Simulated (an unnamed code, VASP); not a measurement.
## Mo2N in two plane-wave programs

Wanted: the spread between two codes on one cell, functional and k mesh. The cell is taken from a series of runs on this material, whose earlier steps may have relaxed, scaled, displaced or heated it; both programs get it as it stands.

Main program and level: unnamed code; plane waves, with VASP 6.6.1 beside it; PBE.

**1. The starting structure**

The cell holds 3 atoms: 1 N and 2 Mo. Cell: a = 2.829 Å, b = 2.829 Å, c = 28.600 Å, α = 90.0°, β = 90.0°, γ = 120.0°. Vacuum lies along c.

Coordinates:

```cif
data_structure
_symmetry_space_group_name_H-M 'P 1'
_symmetry_Int_Tables_number 1
_cell_length_a 2.8292
_cell_length_b 2.8292
_cell_length_c 28.6000
_cell_angle_alpha 90.000
_cell_angle_beta 90.000
_cell_angle_gamma 120.000
_cell_volume 198.25
loop_
_atom_site_label
_atom_site_type_symbol
_atom_site_fract_x
_atom_site_fract_y
_atom_site_fract_z
_atom_site_occupancy
N1 N 0.00000 0.00000 0.34965 1
Mo2 Mo 0.33333 0.66667 0.39714 1
Mo3 Mo 0.66667 0.33333 0.30216 1
```

**2. VASP: zone-centre phonons, PBE**

Second derivatives magnify differences that forces hide, and they need a tight electronic threshold.

Lines of VASP's logs that name or quote its potential files are left out.

Contents of INCAR:

```
SYSTEM = Mo2N
PREC = Accurate
ENCUT = 600
EDIFF = 1E-08
NELM = 120
ISMEAR = 1
SIGMA = 0.2
LREAL = .FALSE.
ALGO = Normal
GGA = PE
NBANDS = 22
LASPH = .TRUE.
LORBIT = 11
LWAVE = .FALSE.
LCHARG = .FALSE.
ISIF = 2
LDIPOL = .TRUE.
IDIPOL = 3
DIPOL = 0.5 0.5 0.35
LVHAR = .TRUE.
IBRION = 8
GGA_COMPAT = .FALSE.
NELMDL = -8
KPAR = 2
```

Contents of POSCAR:

```
Mo2N
1.0
    2.8291568966      0.0000000000      0.0000000000
   -1.4145784483      2.4501217438      0.0000000000
    0.0000000000      0.0000000000     28.6000000000
N Mo
1 2
Direct
    0.0000000000      0.0000000000      0.3496503497
    0.3333333333      0.6666666667      0.3971384818
    0.6666666667      0.3333333333      0.3021622175
```

Contents of KPOINTS:

```
Automatic mesh
0
Gamma
18 18 1
0 0 0
```

Potentials, in the order of the species: N and Mo_sv (PBE family, release 64).

Launch:

```bash
$ mpirun -np 2 vasp_std
```

Numbers of over 12 decimals in the logs are rounded to 6 here.

Log:

```text
[banner, memory and clock lines left out]
running    2 mpi-ranks, on    1 nodes
 distrk:  each k-point on    1 cores,    2 groups
 distr:  one band on    1 cores,    1 groups

 POSCAR found type information on POSCAR N Mo
 POSCAR found :  2 types and       3 ions
 LDA part: xc-table for (Slater+PW92), standard interpolation
 POSCAR, INCAR and KPOINTS ok, starting setup
 FFT: planning ... GRIDC
 FFT: planning ... GRID_SOFT
 FFT: planning ... GRID
 WAVECAR not read
 entering main loop
       N       E                     dE             d eps       ncg     rms          rms(c)
DAV:   1     0.311603489657E+03    0.31160E+03   -0.19733E+04  2172   0.134E+03
DAV:   2    -0.116694501286E+02   -0.32327E+03   -0.31073E+03  2028   0.355E+02
DAV:   3    -0.311180508065E+02   -0.19449E+02   -0.18654E+02  2094   0.780E+01
DAV:   4    -0.318205004552E+02   -0.70245E+00   -0.68356E+00  1998   0.133E+01
DAV:   5    -0.318453176865E+02   -0.24817E-01   -0.24733E-01  2108   0.208E+00
DAV:   6    -0.318463993383E+02   -0.10817E-02   -0.10812E-02  2166   0.332E-01
DAV:   7    -0.318464119548E+02   -0.12616E-04   -0.12615E-04  2144   0.351E-02
DAV:   8    -0.318464122098E+02   -0.25502E-06   -0.25521E-06  2112   0.480E-03    0.293E+01
DAV:   9    -0.285474010022E+02    0.32990E+01   -0.22763E+01  1930   0.324E+01    0.839E+00
DAV:  10    -0.281879850486E+02    0.35942E+00   -0.36877E+00  1894   0.120E+01    0.668E+00
DAV:  11    -0.280367529754E+02    0.15123E+00   -0.77361E-01  1858   0.646E+00    0.536E-01
DAV:  12    -0.280343116007E+02    0.24414E-02   -0.36817E-02  1902   0.157E+00    0.247E-01
DAV:  13    -0.280336491011E+02    0.66250E-03   -0.20437E-03  2124   0.355E-01    0.831E-02
DAV:  14    -0.280334156724E+02    0.23343E-03   -0.32612E-04  2012   0.119E-01    0.392E-02
[...]
DAV:  22    -0.280335813645E+02   -0.96894E-05   -0.34520E-07  1516   0.164E-03    0.344E-04
DAV:  23    -0.280335872367E+02   -0.58722E-05   -0.26765E-07  1476   0.125E-03    0.227E-04
DAV:  24    -0.280335886280E+02   -0.13913E-05   -0.38598E-08  1412   0.591E-04    0.795E-05
DAV:  25    -0.280335895104E+02   -0.88242E-06   -0.29782E-08  1242   0.371E-04    0.507E-05
DAV:  26    -0.280335895760E+02   -0.65577E-07   -0.13658E-09  1158   0.162E-04    0.305E-05
DAV:  27    -0.280335896219E+02   -0.45866E-07   -0.58763E-10  1048   0.979E-05    0.142E-05
DAV:  28    -0.280335896374E+02   -0.15537E-07   -0.25636E-10  1060   0.636E-05    0.521E-06
DAV:  29    -0.280335896393E+02   -0.19313E-08    0.20125E-10   898   0.257E-05
   1 F= -.28033590E+02 E0= -.28032621E+02  d E =-.290543E-02
 Linear response reoptimize wavefunctions to high precision
DAV:   1    -0.280335896404E+02   -0.10155E-08    0.24063E-10  1000   0.142E-05
DAV:   2    -0.280335896403E+02    0.43656E-10    0.26842E-10   886   0.628E-06
 Linear response DOF=           4
 Linear response progress:
  Degree of freedom:   1/  4
       N       E                     dE             d eps       ncg     rms          rms(c)
RMM:   1    -0.239001978228E+00   -0.23900E+00    0.45533E-02  8517   0.235E+00
RMM:   2    -0.225454865399E+00    0.13547E-01   -0.19973E-02  6316   0.597E-01    0.275E-01
RMM:   3    -0.226673949541E+00   -0.12191E-02   -0.33857E-03  6870   0.210E-01    0.146E-01
RMM:   4    -0.228265624980E+00   -0.15917E-02   -0.72875E-04  6606   0.132E-01    0.274E-02
RMM:   5    -0.228306530729E+00   -0.40906E-04   -0.62333E-05  7610   0.347E-02    0.646E-03
RMM:   6    -0.228258989711E+00    0.47541E-04   -0.54302E-06  7441   0.849E-03    0.214E-03
RMM:   7    -0.228254692749E+00    0.42970E-05   -0.33257E-07  7175   0.283E-03    0.632E-04
RMM:   8    -0.228258702003E+00   -0.40093E-05   -0.41025E-09  8063   0.108E-03    0.278E-04
RMM:   9    -0.228262141938E+00   -0.34399E-05    0.14546E-07  7534   0.433E-04    0.714E-05
RMM:  10    -0.228261344922E+00    0.79702E-06    0.51247E-08  7943   0.148E-04    0.176E-05
RMM:  11    -0.228261327580E+00    0.17342E-07   -0.93491E-09  8109   0.540E-05    0.704E-06
RMM:  12    -0.228261287262E+00    0.40318E-07   -0.16075E-09  7893   0.221E-05    0.326E-06
RMM:  13    -0.228261281560E+00    0.57018E-08    0.26951E-10  7730   0.129E-05    0.220E-06
 first order change of Fermi-energy  -0.29112E-01
 force on displaced ion       1 direction 1 :  -2.384   0.000   0.000
 Linear response progress:
  Degree of freedom:   2/  4
       N       E                     dE             d eps       ncg     rms          rms(c)
RMM:   1    -0.333599486055E+00   -0.33360E+00   -0.20585E-01  4689   0.338E+00
RMM:   2    -0.294589185615E+00    0.39010E-01   -0.36991E-02  2459   0.114E+00    0.103E+00
RMM:   3    -0.763490821942E+00   -0.46890E+00   -0.73578E-01  3549   0.234E+00    0.377E+00
RMM:   4    -0.266472178787E+00    0.49702E+00   -0.21745E-01  3061   0.194E+00    0.392E-01
RMM:   5    -0.268175358517E+00   -0.17032E-02   -0.12684E-02  2639   0.429E-01    0.262E-01
RMM:   6    -0.267266201473E+00    0.90916E-03   -0.93723E-04  2291   0.185E-01    0.183E-02
RMM:   7    -0.267248710532E+00    0.17491E-04   -0.12606E-04  2890   0.462E-02    0.951E-03
RMM:   8    -0.267227737546E+00    0.20973E-04   -0.55774E-06  2775   0.118E-02    0.351E-03
RMM:   9    -0.267251340027E+00   -0.23602E-04   -0.15495E-06  2912   0.468E-03    0.209E-03
RMM:  10    -0.267265738446E+00   -0.14398E-04   -0.32996E-06  2666   0.256E-03    0.930E-04
RMM:  11    -0.267275026353E+00   -0.92879E-05   -0.21517E-06  2669   0.217E-03    0.439E-04
RMM:  12    -0.267276335427E+00   -0.13091E-05   -0.56184E-07  2886   0.106E-03    0.283E-04
RMM:  13    -0.267273133480E+00    0.32019E-05   -0.66244E-07  2736   0.100E-03    0.249E-04
RMM:  14    -0.267269708960E+00    0.34245E-05   -0.10829E-07  2742   0.519E-04    0.107E-04
RMM:  15    -0.267268557475E+00    0.11515E-05   -0.34111E-07  2918   0.339E-04    0.484E-05
RMM:  16    -0.267267948589E+00    0.60889E-06   -0.19805E-07  2988   0.196E-04    0.233E-05
RMM:  17    -0.267267642732E+00    0.30586E-06   -0.63487E-09  2933   0.134E-04    0.155E-05
RMM:  18    -0.267267662335E+00   -0.19603E-07   -0.25451E-08  2921   0.708E-05    0.124E-05
RMM:  19    -0.267267886322E+00   -0.22399E-06   -0.11882E-08  2885   0.468E-05    0.133E-05
RMM:  20    -0.267268236767E+00   -0.35044E-06   -0.67335E-09  2885   0.585E-05    0.107E-05
RMM:  21    -0.267268426964E+00   -0.19020E-06    0.74862E-09  2620   0.270E-05    0.456E-06
RMM:  22    -0.267268542969E+00   -0.11600E-06    0.62062E-09  2432   0.194E-05    0.693E-07
RMM:  23    -0.267268559470E+00   -0.16501E-07    0.12346E-08  2518   0.643E-06    0.254E-07
RMM:  24    -0.267268558073E+00    0.13973E-08    0.75116E-09  2180   0.335E-06    0.155E-07
 first order change of Fermi-energy  -0.26242E-01
 force on displaced ion       1 direction 3 :   0.000  -0.000   5.072
 Linear response progress:
  Degree of freedom:   3/  4
       N       E                     dE             d eps       ncg     rms          rms(c)
RMM:   1    -0.736388400360E+00   -0.73639E+00    0.37402E+00  7608   0.206E+01
RMM:   2    -0.536278418894E+00    0.20011E+00   -0.30132E-01 10432   0.384E+00    0.204E-01
RMM:   3    -0.534463868164E+00    0.18146E-02   -0.10630E-02 14251   0.616E-01    0.115E-01
RMM:   4    -0.532840900572E+00    0.16230E-02   -0.18138E-03 15437   0.233E-01    0.411E-02
RMM:   5    -0.532646917262E+00    0.19398E-03   -0.34257E-04 16501   0.792E-02    0.140E-02
RMM:   6    -0.532700984153E+00   -0.54067E-04   -0.26922E-04 15059   0.353E-02    0.164E-02
RMM:   7    -0.532783420902E+00   -0.82437E-04   -0.36200E-04 14289   0.218E-02    0.336E-03
RMM:   8    -0.532893189591E+00   -0.10977E-03   -0.26044E-04 14125   0.143E-02    0.156E-03
RMM:   9    -0.532889625089E+00    0.35645E-05   -0.13877E-04 15196   0.679E-03    0.296E-04
RMM:  10    -0.532886182406E+00    0.34427E-05   -0.94639E-05 15901   0.372E-03    0.178E-04
RMM:  11    -0.532886263444E+00   -0.81038E-07   -0.60274E-05 16379   0.224E-03    0.153E-04
RMM:  12    -0.532888344908E+00   -0.20815E-05   -0.40975E-05 15205   0.155E-03    0.757E-05
RMM:  13    -0.532890016074E+00   -0.16712E-05   -0.24607E-05 15740   0.104E-03    0.377E-05
RMM:  14    -0.532891159954E+00   -0.11439E-05   -0.15716E-05 15749   0.683E-04    0.147E-05
RMM:  15    -0.532891662435E+00   -0.50248E-06   -0.98905E-06 16632   0.452E-04    0.638E-06
RMM:  16    -0.532891400017E+00    0.26242E-06   -0.65701E-06 14501   0.296E-04    0.186E-05
RMM:  17    -0.532891516907E+00   -0.11689E-06   -0.45609E-06 15747   0.202E-04    0.219E-05
RMM:  18    -0.532891391001E+00    0.12591E-06   -0.30713E-06 13933   0.145E-04    0.375E-05
RMM:  19    -0.532891713595E+00   -0.32259E-06   -0.21052E-06 13671   0.117E-04    0.222E-05
RMM:  20    -0.532891769654E+00   -0.56059E-07   -0.14267E-06 16939   0.742E-05    0.214E-05
RMM:  21    -0.532891723426E+00    0.46228E-07   -0.91540E-07 14071   0.497E-05    0.267E-05
RMM:  22    -0.532891793863E+00   -0.70436E-07   -0.68863E-07 14697   0.382E-05    0.243E-05
 first order change of Fermi-energy   0.16743E-03
 force on displaced ion       2 direction 1 :  -3.324   0.002   0.001
 Linear response progress:
  Degree of freedom:   4/  4
       N       E                     dE             d eps       ncg     rms          rms(c)
RMM:   1    -0.119082530588E+01   -0.11908E+01    0.37647E+00  2117   0.205E+01
RMM:   2    -0.100909005651E+01    0.18174E+00   -0.57797E-01  2377   0.411E+00    0.223E+00
RMM:   3    -0.427490878682E+01   -0.32658E+01   -0.27304E+00  3283   0.636E+00    0.104E+01
RMM:   4    -0.786246697187E+00    0.34887E+01   -0.14372E+00  3396   0.502E+00    0.629E-01
RMM:   5    -0.776370864885E+00    0.98758E-02   -0.60831E-02  3225   0.109E+00    0.185E-01
RMM:   6    -0.777288091129E+00   -0.91723E-03   -0.75406E-03  3438   0.367E-01    0.634E-02
RMM:   7    -0.777814463293E+00   -0.52637E-03   -0.17441E-03  3446   0.143E-01    0.387E-02
RMM:   8    -0.777963521156E+00   -0.14906E-03   -0.24957E-04  3417   0.714E-02    0.153E-02
RMM:   9    -0.778043905567E+00   -0.80384E-04   -0.82860E-05  3300   0.343E-02    0.845E-03
RMM:  10    -0.778185957734E+00   -0.14205E-03    0.13178E-05  3086   0.213E-02    0.472E-03
RMM:  11    -0.778221412137E+00   -0.35454E-04    0.18505E-05  3384   0.119E-02    0.177E-03
RMM:  12    -0.778260008859E+00   -0.38597E-04    0.33773E-05  3044   0.851E-03    0.112E-03
RMM:  13    -0.778268291881E+00   -0.82830E-05    0.29112E-05  3296   0.474E-03    0.569E-04
RMM:  14    -0.778257111519E+00    0.11180E-04    0.17036E-05  3215   0.311E-03    0.683E-04
[...]
RMM:  20    -0.778226469055E+00   -0.14686E-05    0.10641E-06  3278   0.224E-04    0.312E-05
RMM:  21    -0.778227766117E+00   -0.12971E-05    0.65560E-07  3172   0.167E-04    0.220E-05
RMM:  22    -0.778229347129E+00   -0.15810E-05    0.45306E-07  3112   0.127E-04    0.163E-05
RMM:  23    -0.778230230034E+00   -0.88291E-06    0.29092E-07  3113   0.802E-05    0.918E-06
RMM:  24    -0.778230614369E+00   -0.38434E-06    0.19845E-07  3100   0.595E-05    0.169E-06
RMM:  25    -0.778230681319E+00   -0.66950E-07    0.13531E-07  2929   0.342E-05    0.237E-06
RMM:  26    -0.778230653849E+00    0.27471E-07    0.11725E-07  3114   0.221E-05    0.176E-06
RMM:  27    -0.778230648056E+00    0.57926E-08    0.61193E-08  2720   0.146E-05    0.175E-06
 first order change of Fermi-energy  -0.45812E+00
 force on displaced ion       2 direction 3 :  -0.000   0.000 -42.193
 Linear response finished
```

Hardware: 2 MPI ranks of AMD EPYC 9R45 (Zen 5), shared host.

OUTCAR, selected parts (step 2):

```text
ion  position               nearest neighbor table
   1  0.000  0.000  0.350-   2 2.12   2 2.12   2 2.12   3 2.12   3 2.12   3 2.12
   2  0.333  0.667  0.397-   1 2.12   1 2.12   1 2.12   3 3.17   3 3.17   3 3.17
   3  0.667  0.333  0.302-   1 2.12   1 2.12   1 2.12   2 3.17   2 3.17   2 3.17

  LATTYP: Found a hexagonal cell.
 ALAT       =     2.8291568966
 C/A-ratio  =    10.1090187096

 Subroutine GETGRP returns: Found 12 space group operations
 (whereof  6 operations were pure point group operations)

The static configuration has the point symmetry C_3v.
 The point group associated with its full space group is D_3d.

 Found     37 irreducible k-points:

   k-points           NKPTS =     37   k-points in BZ     NKDIM =     37   number of bands    NBANDS=     22

   dimension x,y,z NGX =    24 NGY =   24 NGZ =  240
   dimension x,y,z NGXF=    48 NGYF=   48 NGZF=  480

   ENCUT  =  600.0 eV  44.10 Ry    6.64 a.u.   5.65  5.65 57.12*2*pi/ulx,y,z

   NELECT =      33.0000    total number of electrons

 k-points in reciprocal lattice and weights: Automatic mesh
   0.00000000  0.00000000  0.00000000       0.003
   0.05555556  0.00000000  0.00000000       0.019
   0.11111111  0.00000000  0.00000000       0.019
   0.16666667  0.00000000  0.00000000       0.019
   0.22222222  0.00000000  0.00000000       0.019
   0.27777778 -0.00000000  0.00000000       0.019
   0.33333333 -0.00000000  0.00000000       0.019
   0.38888889  0.00000000  0.00000000       0.019
   0.44444444  0.00000000  0.00000000       0.019
[...]
0.33333333  0.27777778  0.00000000       0.037
   0.33333333  0.33333333  0.00000000       0.006

 dipolmoment           0.000000      0.000000     -0.000000 electrons x Angstroem

 average (electrostatic) potential at core
       1 -72.4373       2 -83.9528       3 -83.9528

  Total       -0.3401390     -0.3401390      0.0577546      0.0000000      0.0000000      0.0000000
  in kB       -2.7488833     -2.7488833      0.4667525      0.0000000      0.0000000      0.0000000
  external PRESSURE =      -1.6770047 kB  Pullay stress =       0.0000000 kB

  energy-cutoff  :      600.00
  volume of cell :      198.25
      direct lattice vectors                 reciprocal lattice vectors
     2.829156897  0.000000000  0.000000000     0.353462193  0.204071492  0.000000000
    -1.414578448  2.450121744  0.000000000     0.000000000  0.408142984  0.000000000
     0.000000000  0.000000000 28.600000000     0.000000000  0.000000000  0.034965035

 POSITION                                       TOTAL-FORCE (eV/Angst)
 -----------------------------------------------------------------------------------
      0.00000      0.00000     10.00000        -0.000000      0.000000     -0.000000
     -0.00000      1.63341     11.35816        -0.000000     -0.000000      0.044400
      1.41458      0.81671      8.64184         0.000000      0.000000     -0.044400
 -----------------------------------------------------------------------------------
    total drift:                               -0.000000      0.000000     -0.000038

 Eigenvectors and eigenvalues of the dynamical matrix
 ----------------------------------------------------

   1 f  =   20.213411 THz   127.004605 2PiTHz  674.246805 cm-1    83.595912 meV
             X         Y         Z           dx          dy          dz
      0.000000  0.000000 10.000000     0.000000   -0.000000   -0.556015
     -0.000000  1.633414 11.358161     0.000000   -0.000000    0.587727
      1.414578  0.816707  8.641839    -0.000000    0.000000    0.587727

   2 f  =    6.682512 THz    41.987463 2PiTHz  222.904618 cm-1    27.636638 meV
             X         Y         Z           dx          dy          dz
      0.000000  0.000000 10.000000    -0.000002    0.965364   -0.000000
     -0.000000  1.633414 11.358161     0.000000   -0.184489   -0.000000
      1.414578  0.816707  8.641839     0.000000   -0.184489    0.000000

   3 f  =    6.682512 THz    41.987463 2PiTHz  222.904618 cm-1    27.636638 meV
             X         Y         Z           dx          dy          dz
      0.000000  0.000000 10.000000     0.965364    0.000002   -0.000000
     -0.000000  1.633414 11.358161    -0.184489   -0.000000    0.000000
      1.414578  0.816707  8.641839    -0.184489   -0.000000   -0.000000

   4 f  =    5.370802 THz    33.745746 2PiTHz  179.150680 cm-1    22.211843 meV
             X         Y         Z           dx          dy          dz
      0.000000  0.000000 10.000000    -0.000000    0.000000   -0.000000
     -0.000000  1.633414 11.358161     0.000000   -0.000000    0.707107
      1.414578  0.816707  8.641839    -0.000000    0.000000   -0.707107

   5 f  =    3.727809 THz    23.422515 2PiTHz  124.346326 cm-1    15.416973 meV
             X         Y         Z           dx          dy          dz
      0.000000  0.000000 10.000000    -0.000000    0.000000   -0.000000
     -0.000000  1.633414 11.358161     0.000001    0.707107    0.000000
      1.414578  0.816707  8.641839    -0.000001   -0.707107   -0.000000

   6 f  =    3.727809 THz    23.422515 2PiTHz  124.346326 cm-1    15.416973 meV
             X         Y         Z           dx          dy          dz
      0.000000  0.000000 10.000000     0.000000    0.000000    0.000000
     -0.000000  1.633414 11.358161    -0.707107    0.000001    0.000000
      1.414578  0.816707  8.641839     0.707107   -0.000001   -0.000000

   7 f/i=    0.000886 THz     0.005570 2PiTHz    0.029568 cm-1     0.003666 meV
             X         Y         Z           dx          dy          dz
      0.000000  0.000000 10.000000     0.063401   -0.253086   -0.000000
     -0.000000  1.633414 11.358161     0.165878   -0.662154    0.000000
      1.414578  0.816707  8.641839     0.165878   -0.662154   -0.000000

   8 f/i=    0.000886 THz     0.005570 2PiTHz    0.029568 cm-1     0.003666 meV
             X         Y         Z           dx          dy          dz
      0.000000  0.000000 10.000000     0.253086    0.063401    0.000000
     -0.000000  1.633414 11.358161     0.662154    0.165878    0.000000
      1.414578  0.816707  8.641839     0.662154    0.165878    0.000000

   9 f/i=   17.635190 THz   110.805164 2PiTHz  588.246604 cm-1    72.933251 meV
             X         Y         Z           dx          dy          dz
      0.000000  0.000000 10.000000     0.000000   -0.000000    0.831172
     -0.000000  1.633414 11.358161     0.000000   -0.000000    0.393162
      1.414578  0.816707  8.641839     0.000000   -0.000000    0.393162

 ELASTIC MODULI CONTR FROM IONIC RELAXATION (kBar)
 Direction    XX          YY          ZZ          XY          YZ          ZX
 --------------------------------------------------------------------------------
 XX        -432.1693   -339.7907   -321.8797     -0.0000     53.8506      0.0000
 YY        -339.7907   -432.1693   -321.8797     -0.0000    -53.8506      0.0000
 ZZ        -321.8797   -321.8797   -268.4246     -0.0000      0.0000      0.0000
 XY          -0.0000     -0.0000     -0.0000    -46.1893      0.0000     70.4518
 YZ          53.8506    -53.8506      0.0000      0.0000    -62.7826     -0.0000
 ZX           0.0000      0.0000      0.0000     70.4518     -0.0000   -107.4591
 --------------------------------------------------------------------------------

 vacuum level on the upper side and lower side of the slab         3.316         3.316
```

This run has no spin polarisation, so a moment on Mo, if there is one, isn't seen. Its electron count is odd, so without a moment it is a metal by construction. Energies printed during the response cycles are not total energies of the cell.

**Correction: the dipole correction in a response run**

The input of VASP's phonon run in step 2 combines linear response (IBRION = 8) with the dipole correction (LDIPOL). VASP doesn't warn of that, but in this version the combination can spoil the modes that move atoms along the normal. The modes show it: a free slab can be moved in any direction at no cost, so three of them must be zero, yet only two lie within 10 cm⁻¹ of zero.

The rerun leaves the dipole correction out. Changes to INCAR:

```diff
-LDIPOL = .TRUE.
-IDIPOL = 3
-DIPOL = 0.5 0.5 0.35
-LVHAR = .TRUE.
-KPAR = 2
+KPAR = 8
```

KPAR shares the k points among the ranks. The runs of the test:

| run | LDIPOL |
| --- | --- |
| first run | on |
| rerun | off |
| finite displacements | on |

The modes in cm⁻¹, with imaginary ones negative and each column sorted, so that a row need not be the same vibration throughout:

| no. | first run | rerun | finite displacements |
| --- | --- | --- | --- |
| 1 | -588.2 | -0.4 | -0.4 |
| 2 | 0.0 | -0.1 | -0.4 |
| 3 | 0.0 | -0.1 | 0.0 |
| 4 | 124.3 | 124.3 | 123.9 |
| 5 | 124.3 | 124.3 | 123.9 |
| 6 | 179.2 | 178.5 | 178.5 |
| 7 | 222.9 | 222.9 | 216.8 |
| 8 | 222.9 | 222.9 | 216.8 |
| 9 | 674.2 | 609.3 | 609.3 |

Finite displacements (IBRION = 6) are an independent check, and do work with the dipole correction. Row by row, the rerun and that check differ most at no. 7 (222.9 against 216.8 cm⁻¹) and no. 8 (222.9 against 216.8 cm⁻¹). Where the two methods differ, the frequency stays in doubt. The first run was on 2 MPI ranks of AMD EPYC 9R45 (Zen 5), shared host. The new runs used another build of VASP 6.6.1, on 8 MPI ranks of AMD EPYC (Zen 3) in a virtual machine, shared host.

Row by row, the first run and the rerun differ most at no. 1 (-588.2 against -0.4 cm⁻¹) and no. 9 (674.2 against 609.3 cm⁻¹). The new values replace the first ones. The other numbers above are still those of the first settings.

[end of part 1 of 2]

[Lines on the potential files, build, host, timing and source positions are cut from VASP's logs without a mark.]

[Logs are printed without paths, hosts, clocks, repeated set-up lines and the standing remarks that a program may print on its own settings, such as how far it seeks lower states.]

[Hosts, paths, dates, database ids (printed as entryN), source tags and the programs' standing remarks are cut or masked in the printed files.]

[VASP runs that did not converge can be left out without a line of their own.]
